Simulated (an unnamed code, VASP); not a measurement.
# CdTe: VASP beside the unnamed code, part 2 of 2

Wanted: the spread between two codes on one cell, functional and k mesh.

VASP 6.6.1 and the unnamed code.

So far: Starting point; VASP: G0W0 gap, PBE.

## 3. The unnamed code: G0W0 gap, PBE

Level of this step: the unnamed code beside VASP: G0W0 on Kohn-Sham DFT, plane waves, PBE, G0W0 (unnamed code).

The unnamed code runs on its default PAW (the set named soft_2) files.

The same cell, functional and mesh now go to the unnamed code, which takes its cutoff from its data sets.

File input.yaml:

```yaml
crystal:
  lattice:
    - [0.0, 3.24, 3.24]
    - [3.24, 0.0, 3.24]
    - [3.24, 3.24, 0.0]
  atoms:
    - { symbol: Cd, position: [0.0, 0.0, 0.0] }
    - { symbol: Te, position: [0.25, 0.25, 0.25] }
hamiltonian:
  xc: pbe
  pseudopotentials: { kind: paw }
kpoints:
  mp_grid: { grid: [6, 6, 6] }
scf:
  occupations: { method: fixed }
gw:
  n_empty_bands: 151
  ecut_chi: 100.0
  qp_bands: [v2, c2]
  qp_kpoints: band_edges
  screening: { model: contour_deformation }
```

Command:

```
dft run input.yaml --threads 4 --pin off --max-ram 9216MiB --backend cpu --events-out ev --progress --plain --runs-dir out
```

Numbers of over 12 decimals in the logs are rounded to 6 here.

Log:

```text
Engine: dft, aarch64-unknown-linux-gnu
Pseudopotentials: kind: paw
Pseudopotential: Cd, paw, valence charge 20, recommended cutoff 420 eV (normal), Cd.paw
Pseudopotential: Te, paw, valence charge 16, recommended cutoff 420 eV (normal), Te.paw
Functional definition: PBE
  parameter kappa = 0.804
  parameter beta = 0.066725
  exchange = pbe_x(kappa = kappa, mu = beta*pi^2/3)
  correlation = pbe_c(beta = beta)
Crystal: 2 atoms, lattice volume = 68.024 Å³
Basis set: ecut = 420 eV, 1363 PW (Γ)
Bands: 22, of which v1, the nominal top of the filled ones, is band 18 counted from 1 (17 counted from 0)
Symmetry: 24 space group operations
Space group: F-43m (ITA 216), of the structure as read, at distance tolerance 4.1e-5 Å
k-points: 16 of 216 (time reversal used)
Non-local potential: Cd, projectors of the file, l = 0: 3, l = 1: 2, l = 2: 2, l = 3: 1
Non-local potential: Te, projectors of the file, l = 0: 2, l = 1: 2, l = 2: 2, l = 3: 2
PAW form: soft (Blöchl's): semilocal exchange-correlation on the pseudo side does not see the compensation charge
PAW one-centre angular grid: Cd, 590 points (default); XC on 64 Gauss nodes
PAW one-centre angular grid: Te, 590 points (default); XC on 64 Gauss nodes
Initial density: superposition of atomic densities (neutral atoms: chi_scale 0, normalization atom), corrected by the library's trained network
Initial wavefunctions: pseudopotential atomic-orbital guess
Functional: x = pbe(κ = 0.804, μ = 0.219515), c = pbe(β = 0.066725)
SCF iter   1: F=—  HF=-15235.300040 eV  |F-HF|=—  |Δ(HF+E_count)|=         —  Δρ=1.34e-3  dr2=3.00e-3  ethr=1.77e-3  ⟨swp⟩=4.9  Hψ=1366  notcnv=0  defer=29
preconditioner: auto → none  [insulator: Δε(μ)=0.753 eV  Ē_g=11.418 eV  n_scr=14 (ndim 8)  ℏωp=19.1 eV  f_vac=0.191  ε∞_Penn≈3.8]
SCF iter   2: F=—  HF=-15235.299446 eV  |F-HF|=—  |Δ(HF+E_count)|=   5.94e-4  Δρ=5.15e-4  dr2=1.88e-4  ethr=8.33e-6  ⟨swp⟩=3.0  Hψ=699  notcnv=0  defer=28
SCF iter   3: F=—  HF=-15235.299491 eV  |F-HF|=—  |Δ(HF+E_count)|=   4.44e-5  Δρ=1.95e-4  dr2=2.74e-5  ethr=5.22e-7  ⟨swp⟩=2.9  Hψ=663  notcnv=0  defer=28
SCF iter   4: F=—  HF=-15235.299520 eV  |F-HF|=—  |Δ(HF+E_count)|=   2.97e-5  Δρ=7.03e-5  dr2=4.03e-6  ethr=7.60e-8  ⟨swp⟩=2.0  Hψ=514  notcnv=0  defer=24
SCF iter   5: F=—  HF=-15235.299531 eV  |F-HF|=—  |Δ(HF+E_count)|=   1.06e-5  Δρ=1.79e-5  dr2=1.83e-7  ethr=1.12e-8  ⟨swp⟩=2.0  Hψ=497  notcnv=0  defer=26
SCF iter   6: F=-15235.299532 eV  HF=-15235.299532 eV  |F-HF|=7.81e-9  |Δ(HF+E_count)|=   8.96e-7  Δρ=2.23e-6  dr2=2.60e-9  ethr=2.78e-10  ⟨swp⟩=6.4  Hψ=1375  notcnv=0
SCF 1 converged in 6 iterations: F = -15235.299532 eV  dr2 = 2.60e-9
  greatest PAW one-centre occupation: 1.000 electrons in one spin orbital (limit 2), on the Cd atom at site 0 (counted from 0), in its partial waves of l = 0
NSCF: frozen V_eff on 16 k-points
G₀W₀ screening: q 1/16
G₀W₀ screening: q 2/16 (q-point 6)
G₀W₀ screening: q 3/16 (q-point 7)
G₀W₀ screening: q 4/16 (q-point 8)
G₀W₀ screening: q 5/16 (q-point 11)
G₀W₀ screening: q 6/16 (q-point 14)
G₀W₀ screening: q 7/16 (q-point 15)
G₀W₀ screening: q 8/16 (q-point 9)
G₀W₀ screening: q 9/16 (q-point 12)
G₀W₀ screening: q 10/16 (q-point 16)
G₀W₀ screening: q 11/16 (q-point 2)
G₀W₀ screening: q 12/16 (q-point 3)
G₀W₀ screening: q 13/16 (q-point 5)
G₀W₀ screening: q 14/16 (q-point 10)
G₀W₀ screening: q 15/16 (q-point 4)
G₀W₀ screening: q 16/16 (q-point 13)
G₀W₀ self-energy: k 1/9
G₀W₀ self-energy: k 2/9
G₀W₀ self-energy: k 3/9
G₀W₀ self-energy: k 4/9
G₀W₀ self-energy: k 5/9
G₀W₀ self-energy: k 6/9
G₀W₀ self-energy: k 7/9
G₀W₀ self-energy: k 8/9
G₀W₀ self-energy: k 9/9
NSCF: frozen V_eff on 1 k-points
NSCF: frozen V_eff on 1 k-points
SCF converged after 6 iterations
Free energy (F): -15235.299532 eV
Harris-Foulkes:  -15235.299532 eV  (|F-HF|=7.81e-9)
Internal energy: -15235.299532 eV  (E = F + TS)
E sigma→0 (E₀):  -15235.299532 eV
Fermi energy:    7.470176 eV
--- Per-component energies (eV) ---
  E_band       = -789.569343
  E_kinetic    = 685.797666
  E_local      = -5418.415731  (includes V_loc(G=0)·N_el)
  E_nonlocal   = -276.767219
  E_hartree    = 2733.170907
  E_xc         = -301.189994
  E_vxc        = -325.999526  (∫ρ·V_xc dr)
  E_paw        = -8745.870725  (= ΣΔE_a)
  E_vpaw       = -920.528430  (= ΣTr[D̂ρ^β])
  E_aug_tail   = -0.000149  (compensation charges beyond the density's cutoff)
  E_ewald      = -3912.024287
  E_smearing   = -0.000000  (= −TS)
  E_closure    = 0.000000  (closes the sum)
  Σ components = -15235.299532   (vs F -15235.299532, Δ=0.00e0)
--- Band table (eV; the first three rows and the last of 16) ---
  k-point 0: bands = [... 14 lower, -0.5505, 7.4702, 7.4702, 7.4702, 8.2425, 12.0872, 12.0872, 12.0872]
  k-point 1: bands = [... 14 lower, -0.5516, 5.7364, 7.2426, 7.2426, 9.3304, 12.2021, 12.4254, 12.4254]
  k-point 2: bands = [... 14 lower, -0.4480, 3.8935, 6.8616, 6.8616, 9.4034, 12.7123, 12.7123, 13.7302]
  k-point 15: bands = [... 14 lower, 0.0029, 3.2558, 5.2605, 5.3528, 11.1887, 11.2673, 14.1646, 14.4636]
--- G₀W₀: contour deformation, 7 samples at zero and on the imaginary axis and 3 off it, 216 q-points, 151 empty bands' worth ---
  eigenvalues of the whole cell's RPA ε∞ on this k-mesh (on a slab, of 1 + 4πα/V) = 12.8854, 12.8854, 12.8854; static W/v taken at q = 0 is 0.077607
  bands read: the sum over 169 bands ends inside a degenerate multiplet in 4 slots, whose members it reads at an even weight; the widest, k=0: bands 169 to 170 (counted from 1) at 1/2 each
  gw.qp_kpoints: band_edges: 9 of 16 stored k-points solved, in 1 pass; an edge of the gap read off the rows below is read off those points alone
    valence top: of the k-points left out ik 7 came nearest to being solved in a further pass, in band 18 (counted from 1, as in the quasiparticle table): it holds the edge there only if its correction is more favourable than any solved in that band by at least 0.797 eV; those differ by 0.131 eV
    conduction bottom: of the k-points left out ik 10 came nearest to being solved in a further pass, in band 19 (counted from 1, as in the quasiparticle table): it holds the edge there only if its correction is more favourable than any solved in that band by at least 1.811 eV; those differ by 0.319 eV
    ik  band        ε_KS         Σx   Σc(E_QP)       V_xc       Z   E_QP_lin       E_QP  E_QP is
     0    17      7.4702   -17.7477     1.3784   -15.8903  0.7478     6.9748     6.9912  root
     0    18      7.4702   -17.7477     1.3784   -15.8903  0.7478     6.9748     6.9912  root
     0    19      8.2425    -9.6353    -3.4846   -13.3056  0.7730     8.4297     8.4282  root
     0    20     12.0872    -6.6721    -4.0304   -10.8516  0.7519    12.2373    12.2363  root
     1    17      7.2426   -17.4159     1.4417   -15.4741  0.7459     6.7236     6.7425  root
     1    18      7.2426   -17.4159     1.4417   -15.4741  0.7459     6.7236     6.7425  root
     1    19      9.3304    -9.6706    -3.4964   -13.3460  0.7648     9.5108     9.5093  root
     1    20     12.2021    -7.0365    -4.0357   -11.1818  0.7503    12.3123    12.3117  root
     2    17      6.8616   -16.9752     1.5733   -14.8683  0.7419     6.3045     6.3280  root
     2    18      6.8616   -16.9752     1.5733   -14.8683  0.7419     6.3045     6.3280  root
     2    19      9.4034    -8.5659    -3.6558   -12.4012  0.7671     9.5843     9.5828  root
     2    20     12.7123    -6.6540    -4.1711   -10.9694  0.7432    12.8576    12.8566  root
     3    17      6.6961   -16.8015     1.6321   -14.6224  0.7401     6.1234     6.1491  root
     3    18      6.6961   -16.8015     1.6321   -14.6224  0.7401     6.1234     6.1491  root
     3    19      9.2941    -8.5129    -3.6244   -12.3079  0.7683     9.4660     9.4647  root
     3    20     12.6783    -6.5370    -4.1136   -10.7746  0.7445    12.8030    12.8023  root
     4    17      6.8663   -16.8858     1.5460   -14.8096  0.7421     6.3130     6.3361  root
     4    18      6.8663   -16.8858     1.5460   -14.8096  0.7421     6.3130     6.3361  root
     4    19      9.9661   -10.4415    -3.5908   -14.2535  0.7571    10.1898    10.1873  root
     4    20     11.1944    -6.1249    -3.7911    -9.9646  0.7637    11.2431    11.2429  root
     6    17      5.8241   -15.9575     1.8265   -13.5534  0.7287     5.2138     5.2465  root
     6    18      6.3759   -16.4185     1.7339   -14.1158  0.7359     5.7773     5.8072  root
     6    19     10.2539    -8.8059    -3.7703   -12.7752  0.7595    10.4549    10.4530  root
     6    20     12.1824    -6.3935    -4.0340   -10.5016  0.7490    12.2568    12.2565  root
[...]
9    17      5.9746   -15.9880     1.8773   -13.5193  0.7295     5.3479     5.3832  root
     9    18      5.9746   -15.9880     1.8773   -13.5193  0.7295     5.3479     5.3832  root
     9    19     10.2099    -7.2896    -3.6171   -10.9898  0.7664    10.2932    10.2930  root
     9    20     10.6369    -7.2368    -3.7513   -11.0591  0.7627    10.7082    10.7080  root
    12    17      5.6082   -15.6197     2.0119   -12.9979  0.7234     4.9578     4.9982  root
    12    18      5.6082   -15.6197     2.0119   -12.9979  0.7234     4.9578     4.9982  root
    12    19     10.0852    -5.9804    -3.4694    -9.3833  0.7744    10.0189    10.0187  root
    12    20     10.1511    -8.1710    -3.6440   -11.9485  0.7630    10.2854    10.2846  root
```

The job ended after 2 min (4 threads of Arm Neoverse V2, shared host; peak memory 0.67 GiB).

Reading the cycles: dr2 is the Hartree energy of the density residual (eV), the measure of convergence; HF is the Harris–Foulkes estimate of the energy, which meets the free energy F at convergence.

## 4. Comparison

Known differences besides the potentials themselves: the two programs' PAW sets differ in cores and partial waves; the data sets hold 36 valence electrons in the unnamed code (default PAW (the set named soft_2) files) and 18 in VASP; the cutoff is 420 eV in the unnamed code and 300 eV in VASP; VASP leaves aspherical gradient terms in its spheres out (LASPH is not set), the unnamed code keeps them; the unnamed code integrates over frequency by contour deformation, VASP on a grid of NOMEGA points. Total energies have different zeros and are not compared.

The two programs side by side:

```
                 quantity  unnamed  VASP  difference
G0W0 gap on the mesh (eV)    1.45  1.52       -0.07
    PBE gap under it (eV)    0.77  0.76       +0.01
```

## 5. What came out

```json
{
  "difference in G0W0 gap on the mesh (G0W0 gap, PBE)": "-0.070 eV"
}
```

In words: The difference in G0W0 gap on the mesh is -0.070 eV (G0W0 gap, PBE), within the 0.15 eV picked in this series as the mark of a large difference. How closely two codes agree says nothing of how well the functional describes the real material.

[Lines on the potential files, build, host, timing and source positions are cut from VASP's logs without a mark.]

[Logs are printed without paths, hosts, clocks, repeated set-up lines and the standing remarks that a program may print on its own settings, such as how far it seeks lower states.]

[Hosts, paths, dates, database ids (printed as entryN), source tags and the programs' standing remarks are cut or masked in the printed files.]
